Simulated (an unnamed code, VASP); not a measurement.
## Cross-check of HfTe2 between VASP and the unnamed code

One calculation is typed for both programs; each brings its own data sets. How far apart do they land? The cell is taken from a series of runs on this material, whose earlier steps may have relaxed, scaled, displaced or heated it; both programs get it as it stands.

Calculated with the unnamed code; plane waves, with VASP 6.6.1 beside it; PBEsol.

## (1) The structure

The cell holds 3 atoms: 1 Hf and 2 Te. Its edges and angles: a = 3.880 Å, b = 3.968 Å, c = 30.424 Å, α = 90.0°, β = 90.0°, γ = 119.3°. Vacuum lies along c.

## (2) the unnamed code: zone-centre phonons, PBEsol

The unnamed code runs on its PAW soft_1 files.

Second derivatives magnify differences that forces hide, and they need a tight electronic threshold.

input.yaml

```yaml
crystal:
  lattice:
    - [3.8802843735, 0.0, 0.0]
    - [-1.9401421868, 3.4612375866, 0.0]
    - [0.0, 0.0, 30.424]
  atoms:
    - { symbol: Hf, position: [0.0, 0.0, 0.328687878] }
    - { symbol: Te, position: [0.3305805642, 0.6611611284, 0.3863199728] }
    - { symbol: Te, position: [0.6694194358, 0.3388388716, 0.2710557832] }
  periodic: [true, true, false]
kpoints:
  mp_grid: { grid: [12, 12, 1] }
hamiltonian:
  xc: pbesol
  pseudopotentials: { kind: paw, paw: { folder: soft_1 }, xc_functional: pbe }
scf:
  occupations: { method: methfessel_paxton, width: 0.2 }
output:
  eigenvalues: true
phonons:
  method: dfpt
```

Command:

```sh
> dft run input.yaml --threads 4 --pin off --max-ram 16384MiB --backend cpu --events-out ev --progress --plain --runs-dir out
```

Numbers of over 12 decimals in the logs are rounded to 6 here.

The log of the run:

```text
Warning: crystal.symmetry: narrowed to the stabiliser of the run's FFT grids — unitary ops 4 → 2. A phonons.method: dfpt run fills in the rows of the dynamical matrix that it does not solve by its symmetry operations, which is exact only for operations that map its FFT grids onto themselves: filled in by any other, the frequencies could depend on the order in which like atoms are typed, or, by more than the grids' own error, on where the crystal sits among the grids' points. Excluded: 2 operations. The run can therefore solve more perturbations, solve them on more k-points, or both, and cost more. [rest of the remark cut]
Engine: dft, aarch64-unknown-linux-gnu
Pseudopotentials: kind: paw
Pseudopotential: Hf, paw, valence charge 26, recommended cutoff 420 eV (normal), soft_1/Hf.paw
Pseudopotential: Te, paw, valence charge 16, recommended cutoff 420 eV (normal), soft_1/Te.paw
Functional definition: PBEsol
  exchange = pbesol_x
  correlation = pbesol_c
Crystal: 3 atoms, lattice volume = 408.612 Å³
Basis set: ecut = 420 eV, 8093 PW (Γ), exchange–correlation on 54×54×432 points (8 copies of the dense FFT grid, shifted against one another)
Bands: 35, of which v1, the nominal top of the filled ones, is band 29 counted from 1 (28 counted from 0)
Symmetry: 4 space group operations
k-points: 43 of 144 (irreducible under 2 space group operations, time reversal used)
Non-local potential: Hf, projectors of the file, l = 0: 3, l = 1: 2, l = 2: 2, l = 3: 3
Non-local potential: Te, projectors of the file, l = 0: 2, l = 1: 2, l = 2: 2, l = 3: 1
PAW form: soft (Blöchl's): semilocal exchange-correlation on the pseudo side does not see the compensation charge
PAW frozen core: Hf, regenerated for the run's functional, and the local potential with it (the file was generated under x = pbe(κ = 0.804, μ = 0.219515), c = pbe(β = 0.066725))
PAW frozen core: Te, regenerated for the run's functional, and the local potential with it (the file was generated under x = pbe(κ = 0.804, μ = 0.219515), c = pbe(β = 0.066725))
PAW one-centre angular grid: Hf, 590 points (default); XC on 64 Gauss nodes
PAW one-centre angular grid: Te, 590 points (default); XC on 64 Gauss nodes
Initial density: superposition of atomic densities (neutral atoms: chi_scale 0, normalization atom)
Initial wavefunctions: pseudopotential atomic-orbital guess
Functional: x = pbesol(κ = 0.804, μ = 0.123457), c = pbesol(β = 0.046)
iter 1 solved again at ethr=1.84e-3 eV; its pass at ethr=3.10e-3 eV (dr2=1.07e0 eV) is discarded
SCF iter   1: F=—  HF=-29404.597775 eV  |F-HF|=—  |Δ(HF+E_count)|=         —  Δρ=1.35e-2  dr2=1.07e0  ethr=1.84e-3  ⟨swp⟩=1.3  Hψ=11026  notcnv=0
preconditioner: auto → LDOS  [metal: Δε(μ)=0.073 eV  Ē_g=11.137 eV  σ=0.200 eV  W_gap=0.30  n_scr=60 (ndim 8)  ℏωp=10.1 eV  f_vac=0.751  D(μ)=0.61/eV (n_scr^D=4)  β→1.0]
SCF iter   2: F=—  HF=-29404.556984 eV  |F-HF|=—  |Δ(HF+E_count)|=   4.08e-2  S|Δr|=    0.00e0  Δρ=9.17e-3  dr2=7.05e-1  ethr=1.84e-3  ⟨swp⟩=4.5  Hψ=4274  notcnv=0  defer=19
SCF iter   3: F=—  HF=-29404.325272 eV  |F-HF|=—  |Δ(HF+E_count)|=   2.32e-1  S|Δr|=    0.00e0  Δρ=2.69e-3  dr2=5.23e-2  ethr=1.21e-3  ⟨swp⟩=3.5  Hψ=3697  notcnv=0  defer=29
SCF iter   4: F=—  HF=-29404.301663 eV  |F-HF|=—  |Δ(HF+E_count)|=   2.36e-2  S|Δr|=    0.00e0  Δρ=8.06e-4  dr2=2.92e-3  ethr=9.02e-5  ⟨swp⟩=3.1  Hψ=3463  notcnv=0  defer=30
SCF iter   5: F=—  HF=-29404.301439 eV  |F-HF|=—  |Δ(HF+E_count)|=   2.24e-4  S|Δr|=    0.00e0  Δρ=2.55e-4  dr2=6.66e-4  ethr=5.03e-6  ⟨swp⟩=3.0  Hψ=3227  notcnv=0  defer=30
SCF iter   6: F=—  HF=-29404.301286 eV  |F-HF|=—  |Δ(HF+E_count)|=   1.53e-4  S|Δr|=    0.00e0  Δρ=7.49e-5  dr2=1.19e-5  ethr=1.15e-6  ⟨swp⟩=2.7  Hψ=2609  notcnv=0  defer=30
SCF iter   7: F=—  HF=-29404.301306 eV  |F-HF|=—  |Δ(HF+E_count)|=   2.05e-5  S|Δr|=    0.00e0  Δρ=2.79e-5  dr2=1.32e-6  ethr=2.05e-8  ⟨swp⟩=3.2  Hψ=3308  notcnv=0  defer=30
SCF iter   8: F=—  HF=-29404.301394 eV  |F-HF|=—  |Δ(HF+E_count)|=   8.81e-5  S|Δr|=    0.00e0  Δρ=3.47e-6  dr2=4.32e-8  ethr=2.27e-9  ⟨swp⟩=3.1  Hψ=2607  notcnv=0  defer=30
SCF iter   9: F=—  HF=-29404.301394 eV  |F-HF|=—  |Δ(HF+E_count)|=   2.03e-7  S|Δr|=    0.00e0  Δρ=9.76e-7  dr2=2.13e-9  ethr=7.45e-11  ⟨swp⟩=3.2  Hψ=3072  notcnv=0  defer=30
SCF iter  10: F=—  HF=-29404.301394 eV  |F-HF|=—  |Δ(HF+E_count)|=   1.84e-8  S|Δr|=    0.00e0  Δρ=1.70e-7  dr2=1.12e-10  ethr=3.66e-12  ⟨swp⟩=3.3  Hψ=3438  notcnv=0  defer=30
SCF iter  11: F=-29404.301394 eV  HF=-29404.301394 eV  |F-HF|=7.64e-10  |Δ(HF+E_count)|=  9.46e-10  S|Δr|=    0.00e0  Δρ=5.62e-8  dr2=9.64e-12  ethr=1.00e-12  ⟨swp⟩=22.2  Hψ=12704  notcnv=0
SCF 1 converged in 11 iterations: F = -29404.301394 eV  dr2 = 9.64e-12
  greatest PAW one-centre occupation: 0.998 electrons in one spin orbital (limit 2), on the Hf atom at site 0 (counted from 0), in its partial waves of l = 3
DFPT response loops at Γ: preconditioner auto → none (partly filled bands, converged f_vac=0.758); β = 0.50; Broyden in place of MSR1
SCF converged after 11 iterations
Stability not checked: this state was not tested for a lower state beside it, because cold or Methfessel-Paxton smearing, or corrected tetrahedra, fill the levels in a way that the test cannot read (fill_not_monotonic; see scf.lower_state_search)
Free energy (F): -29404.301394 eV
Harris-Foulkes:  -29404.301394 eV  (|F-HF|=7.64e-10)
Internal energy: -29404.298535 eV  (E = F + TS)
E sigma→0 (E₀):  -29404.300680 eV
Entropy (-TS):   -0.002859 eV (-0.953 meV/atom)
Fermi energy:    -4.801442 eV
--- Per-component energies (eV) ---
  E_band       = -1571.931388
  E_kinetic    = 751.187304
  E_local      = -146610.883776  (includes V_loc(G=0)·N_el)
  E_nonlocal   = 204.848651
  E_hartree    = 72698.602786
  E_xc         = -505.910337
  E_vxc        = -456.243103  (∫ρ·V_xc dr)
  E_paw        = -16765.761718  (= ΣΔE_a)
  E_vpaw       = -858.046453  (= ΣTr[D̂ρ^β])
  E_aug_tail   = 0.000269  (compensation charges beyond the density's cutoff)
  E_ewald      = 60821.617607
  E_core_change = 2.000679  (= ΣΔE_core)
  E_smearing   = -0.002859  (= −TS)
  E_closure    = 0.000000  (closes the sum)
  Σ components = -29404.301394   (vs F -29404.301394, Δ=0.00e0)
--- Band table (eV; the first three rows and the last of 43) ---
  k-point 0: bands = [... 25 lower, -6.7759, -6.2137, -4.5038, -4.2868, -3.9958, -3.7988, -3.7835, -0.8949 (-0.8954°), ... 2 higher]
  k-point 1: bands = [... 25 lower, -6.7507, -6.0041, -5.3339, -4.6754, -3.9829, -3.3917, -3.3902, -1.1184 (-1.1184°), ... 2 higher]
  k-point 2: bands = [... 25 lower, -6.6966, -6.5134, -5.8115, -5.1525, -4.1896, -2.9744, -2.9266, -1.5630 (-1.5630°), ... 2 higher]
  k-point 42: bands = [... 25 lower, -7.6680, -7.2919, -7.2679, -6.5723, -3.4198, -3.1231, -2.1424, -1.6004, ... 2 higher]
  ° read free of the cell's end (the report's vacuum.weakly_bound_levels)
--- Phonons (Γ-DFPT): 9 representative perturbations + reference, on 43 of 144 k-points (Σ response iterations 44) ---
  ASR residual: 1.185e-4 → 0.000e0 eV/Å²; symmetrization residual: 3.758e-5 eV/Å²
  The last average, over the group as it would stand without the narrowing to the FFT grids, took up to 2.475e-5 eV/Å² of the zone centre's force constants
  ASR residual per site (eV/Å²): 1.18e-4 6.12e-5 5.43e-5
  Γ frequencies (cm⁻¹): 0.00 0.00 0.00 94.73 98.97 101.27 101.50 139.09 178.23
  non-analytic LO–TO correction: not included (Born effective charges unavailable; polar crystals: no LO–TO splitting at Γ)
```

Wall time 3.7 min (4 threads of Arm Neoverse V1, shared host); peak memory 2.2 GiB.

In the SCF lines HF is the Harris–Foulkes energy and dr2 the Hartree energy of the density residual, in eV; the loop may stop once dr2 is under the threshold and the program's other checks hold. Hψ counts applications of the Hamiltonian.

[end of part 1 of 2]

[Lines on the potential files, build, host, timing and source positions are cut from VASP's logs without a mark.]

[Logs are printed without paths, hosts, clocks, repeated set-up lines and the standing remarks that a program may print on its own settings, such as how far it seeks lower states.]

[Hosts, paths, dates, database ids (printed as entryN), source tags and the programs' standing remarks are cut or masked in the printed files.]

[VASP runs that did not converge can be left out without a line of their own.]
